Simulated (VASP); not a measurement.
# BN: Raman and infrared lines

What would a Raman spectrum of BN look like? The cell has space group P6_3/mmc. The start is a cell from a database of measured crystal structures.

Method: PBE; plane waves and PAW (N, B), in the first sound run; inputs show where later runs differ, in VASP 6.6.1.

**Measured values to reproduce.**

For BN, hexagonal layered, AA' stacking (commercial high-purity powder, 300 K), “Anisotropic thermo-mechanical response of layered hexagonal boron nitride and black phosphorus: application as a simultaneous pressure and temperature sensor” (2023, arxiv:2307.07533) gives, by synchrotron powder XRD, Le Bail: lattice constant a (a at 300 K) 2.5069 ± 0.0002 Å [300 K value from polynomial fit to temperature-dependent data]; lattice constant c (c at 300 K) 6.6706 ± 0.0007 Å [300 K value from linear fit to temperature-dependent data].

For BN, hexagonal (h-BN) (floating-zone grown from Fe flux, natural isotopes, sample 1, average over spots, 295 K), “Growth of hexagonal BN crystals by traveling-solvent floating zone” (2024, arxiv:2412.17195) gives, by Raman spectroscopy, 532 nm, backscattering: Raman mode (E2g interlayer shear (low-energy) mode) 51.78 ± 0.09 cm⁻¹ [average over several measured spots on a flux-grown piece with macroscale flux inclusions …]; Raman mode (E2g intralayer (high-energy) mode) 1365.46 ± 0.04 cm⁻¹ [average over several measured spots on a flux-grown piece with macroscale flux inclusions …].

This is a report of a sequence of runs, with most program output left out.

The database entry behind the starting cell differs from later determinations by our own check (about 0.3 % short, minor phase), so it need not match the best structure at ambient conditions.

## (1) The starting structure

Symmetry: P6_3/mmc, No. 194, hexagonal system. Conventional cell: a = 2.498 Å, b = 2.498 Å, c = 6.636 Å, α = 90.00°, β = 90.00°, γ = 120.00°. Nearest to N lie 3 B at 1.44 Å. Nearest to B lie 3 N at 1.44 Å. Farther neighbours and most contacts between anions are not listed.

Structure file:

```cif
data_structure
_symmetry_space_group_name_H-M 'P 1'
_symmetry_Int_Tables_number 1
_cell_length_a 2.4982
_cell_length_b 2.4982
_cell_length_c 6.6357
_cell_angle_alpha 90.000
_cell_angle_beta 90.000
_cell_angle_gamma 120.000
_cell_volume 35.87
loop_
_atom_site_label
_atom_site_type_symbol
_atom_site_fract_x
_atom_site_fract_y
_atom_site_fract_z
_atom_site_occupancy
N1 N 0.66667 0.33333 0.25000 1
N2 N 0.33333 0.66667 0.75000 1
B3 B 0.66667 0.33333 0.75000 1
B4 B 0.33333 0.66667 0.25000 1
```

## (2) Relaxation

Cell and atoms are relaxed first, so that what follows belongs to a calculated equilibrium. The thresholds are tight because second derivatives come next.

File INCAR:

```
SYSTEM = BN
PREC = Accurate
ENCUT = 520
EDIFF = 1E-08
NELM = 100
ISMEAR = 0
SIGMA = 0.01
LREAL = .FALSE.
ALGO = Normal
GGA = PE
NBANDS = 14
LWAVE = .FALSE.
LCHARG = .FALSE.
KPAR = 2
IBRION = 2
NSW = 60
ISIF = 3
EDIFFG = -0.001
```

File POSCAR:

```
BN
1.0
    2.4982400000      0.0000000000      0.0000000000
   -1.2491200000      2.1635393048      0.0000000000
    0.0000000000      0.0000000000      6.6357000000
N B
2 2
Direct
    0.6666666667      0.3333333333      0.2500000000
    0.3333333333      0.6666666667      0.7500000000
    0.6666666667      0.3333333333      0.7500000000
    0.3333333333      0.6666666667      0.2500000000
```

File KPOINTS:

```
Automatic mesh
0
Gamma
12 12 4
0 0 0
```

PAW data sets: N and B (PBE family, release 64).

Run with:

```sh
$ mpirun -np 2 vasp_std
```

It took 1.9 min on 2 MPI ranks of AMD EPYC 7R13 (Zen 3), shared host; peak memory 0.26 GiB.

After so large a change of volume the plane waves of the start cell no longer fit, so the final stress carries a basis-set error. The run keeps the 24 symmetry operations of its start, so it cannot find a distortion of lower symmetry.

Relaxation path:

| step | energy less that of the first step (eV) | largest force (eV/Å) | pressure (GPa) | volume (Å³) |
| --- | --- | --- | --- | --- |
| 1 | 0.0000 | 0.0000 | 5.22 | 35.87 |
| 2 | 0.0171 | 0.0000 | -6.74 | 37.40 |
| 3 | -0.0101 | 0.0000 | 0.46 | 36.44 |
| 4 | -0.0143 | 0.0000 | 0.41 | 36.70 |
| 5 | -0.0246 | 0.0000 | 0.26 | 37.47 |
| 6 | -0.0359 | 0.0000 | -0.01 | 39.01 |
| 7 | -0.0372 | 0.0000 | -0.16 | 39.75 |
| 8 | -0.0372 | 0.0000 | -0.14 | 39.69 |
| 9 | -0.0365 | 0.0000 | 1.14 | 39.51 |
| 10 | -0.0372 | 0.0000 | 0.01 | 39.67 |
| 11 | -0.0372 | 0.0000 | 0.01 | 39.67 |
| 12 | -0.0372 | 0.0000 | 0.00 | 39.67 |
| 13 | -0.0372 | 0.0000 | 0.00 | 39.69 |

| conventional cell, symmetrised | before | after | change |
| --- | --- | --- | --- |
| a (Å) | 2.498 | 2.513 | +0.6 % |
| b (Å) | 2.498 | 2.513 | +0.6 % |
| c (Å) | 6.636 | 7.260 | +9.4 % |
| volume (Å³/atom) | 8.97 | 9.92 | +10.7 % |

The relaxed structure:

```xyz
4
Lattice="2.5126 0.0000 0.0000 -1.2563 2.1760 0.0000 0.0000 0.0000 7.2601" Properties=species:S:1:pos:R:3 pbc="T T T"
N     1.2563    0.7253    1.8150
N     0.0000    1.4507    5.4451
B     1.2563    0.7253    5.4451
B     0.0000    1.4507    1.8150
```

This step gave:

- free energy (TOTEN): -35.18 eV
- Fermi energy: 1.605 eV
- pressure: 0.002462 GPa

The forces stay under 1e-4 eV/Å, and the volume now lies +10.7 % from that of the session's start.

(Continued.)

[Lines on the potential files, build, host, timing and source positions are cut from VASP's logs without a mark.]

[Logs are printed without paths, hosts, clocks, repeated set-up lines and the standing remarks that a program may print on its own settings, such as how far it seeks lower states.]

[Hosts, paths, dates, database ids (printed as entryN), source tags and the programs' standing remarks are cut or masked in the printed files.]
